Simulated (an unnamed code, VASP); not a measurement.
# NiS: VASP beside the unnamed code, part 2 of 2

Aim: how closely do two programs agree when they are given the same cell, functional and k mesh? The cell is taken from a series of VASP runs on this material, whose earlier steps may have relaxed, scaled or displaced it; both programs get it as it stands. Valence electrons are named where the data sets of a main pair hold unlike numbers.

VASP 6.6.1 and the unnamed code.

So far: The starting structure; VASP: relaxation of cell and atoms, r2SCAN.

## Step 3: unnamed code: relaxation of cell and atoms, r2SCAN

Level of this step: the unnamed code beside VASP: Kohn-Sham DFT, plane waves, r2SCAN (unnamed code).

The unnamed code runs on its default PAW (the set named soft_2) files.

The same cell, functional, mesh and smearing now go to the unnamed code, which takes its cutoff from its data sets.

Contents of input.yaml:

```yaml
crystal:
  lattice:
    - [3.4735566703, 0.0, 0.0]
    - [-1.7367783352, 3.008188318, 0.0]
    - [0.0, 0.0, 5.4043876045]
  atoms:
    - { symbol: Ni, position: [0.0, 0.0, 0.5], spin: 1.0 }
    - { symbol: Ni, position: [0.0, 0.0, 0.0], spin: -1.0 }
    - { symbol: S, position: [0.6666666667, 0.3333333333, 0.75] }
    - { symbol: S, position: [0.3333333333, 0.6666666667, 0.25] }
hamiltonian:
  xc: r2scan
  pseudopotentials: { kind: paw }
magnetization:
  spin_polarized: true
kpoints:
  mp_grid: { grid: [12, 12, 8] }
scf:
  occupations: { method: methfessel_paxton, width: 0.15 }
relax:
  f_tol: 0.01
  max_steps: 60
  cell: { stress_tol: 0.05 }
output:
  forces: true
  stress: true
  write_density: true
  write_potential: true
  elf: true
  volumetric_format: npy
```

The run is started by

```sh
dft run input.yaml --threads 4 --pin off --max-ram 9216MiB --backend cpu --events-out ev --progress --plain --runs-dir out
```

Some long numbers in the logs are rounded to 6 decimals here.

What it wrote:

```text
Engine: dft, aarch64-unknown-linux-gnu
Pseudopotentials: kind: paw
Pseudopotential: Ni, paw, valence charge 18, recommended cutoff 500 eV (meta_gga), Ni.paw
Pseudopotential: S, paw, valence charge 6, recommended cutoff 500 eV (meta_gga), S.paw
Functional definition: r2SCAN
  parameter k0 = 0.174
  parameter k1 = 0.065
  parameter a1 = 4.9479
  exchange = r2scan_x(k0 = k0, k1 = k1, a1 = a1)
  correlation = r2scan_c
Crystal: 4 atoms, lattice volume = 56.471 Å³
Basis set: ecut = 500 eV, 1435 PW (Γ), exchange–correlation on 108×108×160 points (64 copies of the dense FFT grid, shifted against one another)
Bands: 30, of which v1, the nominal top of the filled ones, is band 24 counted from 1 (23 counted from 0)
Symmetry: 12 space group operations
Space group: P-3m1 (ITA 164), of the structure as read, at distance tolerance 3.8e-5 Å
Magnetic group: BNS 194.269 (UNI 1499), of the structure as read, at distance tolerance 3.8e-5 Å
k-points: 131 of 1152
Non-local potential: Ni, projectors of the file, l = 0: 3, l = 1: 2, l = 2: 3, l = 3: 1
Non-local potential: S, projectors of the file, l = 0: 2, l = 1: 2, l = 2: 2
PAW form: soft (Blöchl's): semilocal exchange-correlation on the pseudo side does not see the compensation charge
PAW frozen core: Ni, regenerated for the run's functional (the file was generated under x = pbe(κ = 0.804, μ = 0.219515), c = pbe(β = 0.066725))
PAW frozen core: S, regenerated for the run's functional (the file was generated under x = pbe(κ = 0.804, μ = 0.219515), c = pbe(β = 0.066725))
PAW one-centre angular grid: Ni, 590 points (default); XC on 160 Gauss nodes
PAW one-centre angular grid: S, 302 points (default); XC on 160 Gauss nodes
Initial density: superposition of atomic densities (chi_scale 0.1, normalization cell)
Starting moments: Σ|m| = 2 μB on 2 of 4 sites
Starting magnetic order: altermagnet, g-wave, bulk spin-momentum locking; spin-degenerate planes through Γ normal to [0 0 1], [1 -1 0], [1 2 0], [2 1 0] of the run's lattice
Initial wavefunctions: pseudopotential atomic-orbital guess
Functional: x = r2scan, c = r2scan; τ floored in thin density (d = 2e-4 eV/Å³)
iter 1 solved again at ethr=1.83e-3 eV; its pass at ethr=3.10e-3 eV (dr2=8.78e-1 eV) is discarded
SCF iter   1: F=—  HF=-13500.714536 eV  |F-HF|=—  |Δ(HF+E_count)|=         —  Δρ=4.23e-2 (↑4.23e-2 ↓4.23e-2)  dr2=1.21e0  dr2_τ=1.08e-2  dr2_m=2.29e-1  M=0.000 μB ∫|m|=2.081 μB  β_m=0.30  ethr=1.83e-3  ⟨swp⟩=3.0  Hψ=47109  notcnv=0
Mixer restart at iter 1: flushing history
preconditioner: auto → Kerker (q_TF=auto, 2.655 Å⁻¹)  [metal: Δε(μ)=0.056 eV  Ē_g=8.662 eV  σ=0.150 eV  W_gap=0.21  n_scr=22 (ndim 8)  ℏωp=28.0 eV  f_vac=0.000  D(μ)=1.09/eV (n_scr^D=2)]
spin=Collinear: Kerker preconditioning applied to the charge; magnetization (m = ρ↑ − ρ↓) channel mixes plain (no charge-response kernel on spin).
SCF iter   2: F=—  HF=-13501.835933 eV  |F-HF|=—  |Δ(HF+E_count)|=    1.12e0  Δρ=3.36e-2 (↑3.36e-2 ↓3.36e-2)  dr2=3.95e-1  dr2_τ=1.04e-2  dr2_m=3.07e-1  M=0.000 μB ∫|m|=2.307 μB  β_m=0.30  ethr=1.83e-3  ⟨swp⟩=3.1  Hψ=15833  notcnv=0  defer=260  κ⁻¹=1.0e0(r=1)
SCF iter   3: F=—  HF=-13503.153884 eV  |F-HF|=—  |Δ(HF+E_count)|=    1.32e0  Δρ=2.55e-2 (↑2.55e-2 ↓2.55e-2)  dr2=3.51e-1  dr2_τ=5.38e-3  dr2_m=1.73e-1  M=-0.000 μB ∫|m|=2.421 μB  β_m=0.30  ethr=8.24e-4  ⟨swp⟩=2.0  Hψ=11158  notcnv=0  defer=276  κ⁻¹=1.3e-1(r=2)
SCF iter   4: F=—  HF=-13504.027736 eV  |F-HF|=—  |Δ(HF+E_count)|=   8.74e-1  Δρ=7.14e-3 (↑7.11e-3 ↓7.14e-3)  dr2=7.21e-2  dr2_τ=4.75e-4  dr2_m=9.96e-3  M=-0.000 μB ∫|m|=2.673 μB  β_m=0.30  ethr=7.32e-4  ⟨swp⟩=3.0  Hψ=14706  notcnv=0  defer=278  κ⁻¹=2.5e-2(r=3)
SCF iter   5: F=—  HF=-13504.137291 eV  |F-HF|=—  |Δ(HF+E_count)|=         —  Δρ=7.27e-3 (↑7.27e-3 ↓7.26e-3)  dr2=2.52e-2  dr2_τ=3.77e-4  dr2_m=2.25e-2  M=-0.000 μB ∫|m|=2.711 μB  β_m=0.30  ethr=1.50e-4  ⟨swp⟩=2.9  Hψ=15766  notcnv=0  defer=317
Mixer restart at iter 5: flushing history
SCF iter   6: F=—  HF=-13504.141280 eV  |F-HF|=—  |Δ(HF+E_count)|=   3.99e-3  Δρ=6.56e-3 (↑6.55e-3 ↓6.56e-3)  dr2=1.59e-2  dr2_τ=1.33e-4  dr2_m=1.87e-2  M=-0.000 μB ∫|m|=2.744 μB  β_m=0.30  ethr=5.25e-5  ⟨swp⟩=1.0  Hψ=7861  notcnv=0  defer=344  κ⁻¹=1.0e0(r=1)
SCF iter   7: F=—  HF=-13504.153676 eV  |F-HF|=—  |Δ(HF+E_count)|=   1.24e-2  Δρ=4.03e-3 (↑4.03e-3 ↓4.03e-3)  dr2=6.95e-3  dr2_τ=5.17e-5  dr2_m=6.69e-3  M=0.000 μB ∫|m|=2.818 μB  β_m=0.30  ethr=3.31e-5  ⟨swp⟩=2.0  Hψ=11942  notcnv=0  defer=348  κ⁻¹=2.3e-2(r=2)
SCF iter   8: F=—  HF=-13504.156983 eV  |F-HF|=—  |Δ(HF+E_count)|=   3.31e-3  Δρ=1.75e-3 (↑1.75e-3 ↓1.75e-3)  dr2=2.58e-3  dr2_τ=1.05e-5  dr2_m=1.07e-3  M=0.000 μB ∫|m|=2.858 μB  β_m=0.30  ethr=1.45e-5  ⟨swp⟩=2.0  Hψ=11596  notcnv=0  defer=350  κ⁻¹=7.5e-3(r=3)
SCF iter   9: F=—  HF=-13504.156128 eV  |F-HF|=—  |Δ(HF+E_count)|=   8.55e-4  Δρ=6.66e-4 (↑6.63e-4 ↓6.66e-4)  dr2=3.92e-4  dr2_τ=2.35e-6  dr2_m=9.31e-6  M=-0.000 μB ∫|m|=2.868 μB  β_m=0.30  ethr=5.37e-6  ⟨swp⟩=2.0  Hψ=12018  notcnv=0  defer=350  κ⁻¹=5.9e-4(r=4)
[...]
SCF iter  17: F=—  HF=-13504.156677 eV  |F-HF|=—  |Δ(HF+E_count)|=   3.60e-7  S|Δr|=    0.00e0  Δρ=1.26e-5 (↑1.25e-5 ↓1.26e-5)  dr2=1.32e-7  dr2_τ=7.84e-10  dr2_m=1.03e-8  M=-0.000 μB ∫|m|=2.863 μB  β_m=0.30  ethr=1.38e-9  ⟨swp⟩=2.0  Hψ=11185  notcnv=0  defer=350  κ⁻¹=1.2e-5(r=6)
SCF iter  18: F=-13504.156678 eV  HF=-13504.156678 eV  |F-HF|=2.03e-8  |Δ(HF+E_count)|=   2.34e-7  S|Δr|=    0.00e0  Δρ=7.48e-6 (↑7.44e-6 ↓7.48e-6)  dr2=7.18e-8  dr2_τ=1.95e-10  dr2_m=3.00e-9  M=-0.000 μB ∫|m|=2.863 μB  ethr=2.08e-10  ⟨swp⟩=7.8  Hψ=49010  notcnv=0
SCF 1 converged in 18 iterations: F = -13504.156678 eV  dr2 = 7.18e-8
  greatest PAW one-centre occupation: 1.003 electrons in one spin orbital (limit 2), on the Ni atom at site 0 (counted from 0), in its partial waves of l = 1
relax step   1: F+E_penalty+E_count = -13504.15667757 eV  Δ(F+E_penalty+E_count) = +0.000e0 eV  max|allowed force component| = 3.893e-8 eV/Å  Δτ_max = 0.0000 Å  P = -0.647 GPa  Ω = 56.471 Å³  (18 SCF iters, dr2 threshold 1.00e-7 eV, accepted)
[...]
relax step   2: F+E_penalty+E_count = -13504.15733281 eV  Δ(F+E_penalty+E_count) = -6.552e-4 eV  max|allowed force component| = 3.381e-8 eV/Å  Δτ_max = 0.0000 Å  P = -0.298 GPa  Ω = 56.296 Å³  energy of the carried Pulay correction = +1.342e-4 eV  (6 SCF iters, dr2 threshold 4.00e-7 eV, accepted)
[...]
relax step   3: F+E_penalty+E_count = -13504.15758454 eV  Δ(F+E_penalty+E_count) = -2.517e-4 eV  max|allowed force component| = 4.666e-8 eV/Å  Δτ_max = 0.0000 Å  P = -0.002 GPa  Ω = 56.149 Å³  energy of the carried Pulay correction = +2.474e-4 eV  (6 SCF iters, dr2 threshold 2.50e-7 eV, accepted)
[...]
relax step   4: F+E_penalty+E_count = -13504.15735669 eV  Δ(F+E_penalty+E_count) = +2.278e-4 eV  max|allowed force component| = 1.684e-8 eV/Å  Δτ_max = 0.0000 Å  P = -0.005 GPa  Ω = 56.149 Å³  stress off target by 2.64e-2 GPa  SCF on the basis re-selected at this cell (its energy is not comparable with the rows above)  (9 SCF iters)
basis re-selected at this cell: Δ(F+E_penalty+E_count) = +2.278e-4 eV, ΔP = -0.003 GPa vs the last step (what re-selecting the basis moved, of the pressure what is left beyond the Pulay correction that the steps carried, after the strain that the cell walked since its last selection, with what the two solves' SCF thresholds leave and, on support functions, any second-order correction that the steps lacked; it is no m [...]
SCF converged after 9 iterations
Stability not checked: this state was not tested for a lower state beside it, because cold or Methfessel-Paxton smearing, or corrected tetrahedra, fill the levels in a way that the test cannot read (fill_not_monotonic; see scf.lower_state_search)
Magnetization: -0.0000 μB (24.0000 up, 24.0000 down)
Absolute magnetization: 2.8508 μB (∫|ρ↑−ρ↓|, with the PAW one-centre terms)
Spin contamination: 1.4722 ħ² per cell (⟨S²⟩ above its minimum at these occupations)
Per-site moments (μB) at R_I (Å): [(1.208865, 0.995561), (-1.208865, 0.995561), (-1.7183928131517536e-8, 0.995561), (-1.7183928227154007e-8, 0.995561)]
Free energy (F): -13504.157357 eV
Harris-Foulkes:  -13504.157357 eV  (|F-HF|=2.00e-11)
Internal energy: -13504.157384 eV  (E = F + TS)
E sigma→0 (E₀):  -13504.157363 eV
Entropy (-TS):   0.000027 eV (0.007 meV/atom)
Fermi energy:    12.394480 eV
Step filling:    the computed levels leave a gap of 0.6685 eV = 4.5 smearing widths at the electron count; against every level under it full and every level over it empty, smearing changes F+E_penalty+E_count by +2.19e-3 meV and its σ→0 estimate by -4.57e-3 meV
--- Per-component energies (eV) ---
  E_band       = -792.019443
  E_kinetic    = 774.052017
  E_local      = -9073.642375  (includes V_loc(G=0)·N_el)
  E_nonlocal   = 1349.962171
  E_hartree    = 3847.770918
  E_xc         = -339.128392
  E_vxc        = -418.282769  (∫ρ·V_xc dr)
  E_paw        = -4515.932191  (= ΣΔE_a)
  E_vpaw       = -1144.365459  (= ΣTr[D̂ρ^β])
  E_aug_tail   = 0.000478  (compensation charges beyond the density's cutoff)
  E_vtau       = 24.714381  (kinetic-family band-sum trace: ∫τ·v_τ [+ j·A + Jᵃ·Aᵃ] dr)
  E_ewald      = -5546.420338
  E_core_change = -0.819671  (= ΣΔE_core)
  E_smearing   = 0.000027  (= −TS)
  E_closure    = -0.000000  (closes the sum)
  Σ components = -13504.157357   (vs F -13504.157357, Δ=0.00e0)
--- Forces (eV/Å), atoms counted from 1 ---
  atom   1  Ni     0.00000000    -0.00000000     0.00000000
  atom   2  Ni     0.00000000     0.00000000     0.00000000
  atom   3  S      0.00000000     0.00000000     0.00000002
  atom   4  S     -0.00000000    -0.00000000    -0.00000002
  max |Σ_I F_I| component: 4.63e-17 eV/Å
--- Stress (GPa, compression-positive) ---
        0.006141       0.000000      -0.000000
       -0.000000       0.006141       0.000000
       -0.000000      -0.000000      -0.026351
  P = ⅓ Tr σ = -0.0047 GPa (-0.047 kbar)
--- Band table (eV; the first three rows and the last of 262) ---
  k-point 0 ↑: bands = [... 20 lower, 10.7915, 10.7915, 11.0473, 11.4548, 13.9890, 13.9890, 16.4294, 16.9464, ... 2 higher]
  k-point 1 ↑: bands = [... 20 lower, 10.9552, 11.1111, 11.1111, 11.1818, 13.9562, 13.9562, 16.5533, 17.2104, ... 2 higher]
  k-point 2 ↑: bands = [... 20 lower, 10.5209, 10.7960, 11.5590, 11.5590, 13.8649, 13.8649, 16.9003, 17.7583, ... 2 higher]
  k-point 130 ↓: bands = [... 20 lower, 10.3682, 10.3682, 10.6761, 10.6761, 13.9787, 13.9787, 18.2016, 18.2016, ... 2 higher]
--- Relaxed structure (3 steps of the walk, 3 accepted, 1 SCFs on fresh bases) ---
  F+E_penalty+E_count = -13504.15735669 eV   max|allowed force component| = 1.684e-8 eV/Å   (the final SCF, on the basis selected at the relaxed cell)
  cell:  # Å, volume = 56.1487 Å³
    - [3.466150, 2.8805981365875713e-11, -1.5968668014825795e-18]
    - [-1.733075, 3.001774, 1.197650101110977e-18]
    - [-2.484510249028042e-18, 7.172163305162727e-19, 5.396531]
  atoms:
    - { symbol: Ni, position: [0.0, 0, 0.500000] }
    - { symbol: Ni, position: [0, 0, 0] }
    - { symbol: S, position: [0.666667, 0.333333, 0.750000] }
    - { symbol: S, position: [0.333333, 0.666667, 0.250000] }
```

The job ended after 73 s (4 threads of Arm Neoverse V2, shared host; peak memory 0.81 GiB).

## Step 4: Differences

Known differences besides the potentials themselves: VASP keeps PBE cores, the unnamed code makes them for the functional; both relaxations stop at a tolerance, which leaves soft axes loose, and VASP keeps its plane-wave basis; the data sets hold 48 valence electrons in the unnamed code (on its default PAW (the set named soft_2) files) and 32 in VASP; the cutoff is 500 eV in the unnamed code and 450 eV in VASP; the unnamed code adds a Pulay correction to the stress that steers its cell, VASP none; site moments are counted in spheres of each program's own size. Total energies have different zeros and are not compared.

Compared:

| quantity | unnamed code | VASP | difference |
| --- | --- | --- | --- |
| volume (Å³) | 56.15 | 55.91 | +0.43 % |
| edge a after relaxation, in the typed setting (Å) | 3.466 | 3.462 | +0.13 % |
| edge c after relaxation, in the typed setting (Å) | 5.396 | 5.388 | +0.16 % |
| moment on Ni1 (μB) | 1.21 | 1.15 | +0.06 |
| moment on Ni2 (μB) | -1.21 | -1.15 | -0.06 |

The run of VASP shows no gap on this mesh, while the other program finds a gap of 0.67 eV: the two runs may hold unlike electronic states. The walks stopped with 0.00 GPa left in the unnamed code and -0.04 GPa in VASP; each walk ends within a tolerance, so the volume difference is uncertain by about these residues over the bulk modulus, most in soft cells.

## Step 5: What came out

| Quantity | Value |
| --- | --- |
| difference in volume (relaxation of cell and atoms, r2SCAN) | 0.43 % |

What this shows: The difference in volume is 0.43 % (relaxation of cell and atoms, r2SCAN), within the 1.2 % picked in this series as the mark of a large difference, as far as the stopping tolerances let one tell. The data sets hold unlike numbers of valence electrons (48 in the unnamed code and 32 in VASP), so part of the differences may come from the potentials. How closely two codes agree says nothing of how well the functional describes the real material.

## A check: a metal's smearing on a cell with a gap

The run discussed here is from an earlier part, so its input isn't shown above.

The input of VASP's cell relaxation of NiS at r2SCAN has Methfessel-Paxton smearing (ISMEAR = 1) with a width of 0.15 eV, which is meant for metals. Its occupations overshoot, going below zero and above one, so in a cell with a gap it can move charge between the band edges and put the Fermi level inside a band. That happened here, so the run was taken for a metal, although its levels hold a gap.

The rerun has a narrow Gaussian smearing. Changes to INCAR:

```diff
-ISMEAR = 1
+ISMEAR = 0
-SIGMA = 0.15
+SIGMA = 0.01
```

The runs side by side:

| run | ISMEAR | SIGMA (eV) | volume (Å³/atom) | lattice constant a (Å) | lattice constant c (Å) | largest atomic moment (μB) |
| --- | --- | --- | --- | --- | --- | --- |
| first run | 1 | 0.15 | 13.978 | 3.462 | 5.388 | 1.147 |
| test | 0 | 0.02 | 13.974 | 3.462 | 5.387 | 1.147 |
| rerun | 0 | 0.01 | 13.974 | 3.462 | 5.387 | 1.147 |

The last step of the series changes these results by at most 0.001 Å³/atom, 0.001 Å and 0.001 μB, which is about how well the rerun is converged in this setting. The first run was on 4 MPI ranks of AMD EPYC 7R43 (Zen 3), shared host. The new runs used another build of VASP 6.6.1, on 4 MPI ranks of AMD EPYC (Zen 4) in a virtual machine, shared host.

The volume goes from 13.978 to 13.974 Å³/atom (0.0 %) and the lattice constant c goes from 5.388 to 5.387 Å (0.0 %). The other numbers above are still those of the first settings.

Beside the unnamed code, whose run is unchanged (differences are the unnamed code less VASP):

| quantity | unnamed code | VASP, first | VASP, rerun | difference, first | difference, rerun |
| --- | --- | --- | --- | --- | --- |
| volume (Å³/atom) | 14.037 | 13.978 | 13.974 | +0.059 | +0.063 |

[Lines on the potential files, build, host, timing and source positions are cut from VASP's logs without a mark.]

[Logs are printed without paths, hosts, clocks, repeated set-up lines and the standing remarks that a program may print on its own settings, such as how far it seeks lower states.]

[Hosts, paths, dates, database ids (printed as entryN), source tags and the programs' standing remarks are cut or masked in the printed files.]

[VASP runs that did not converge can be left out without a line of their own.]
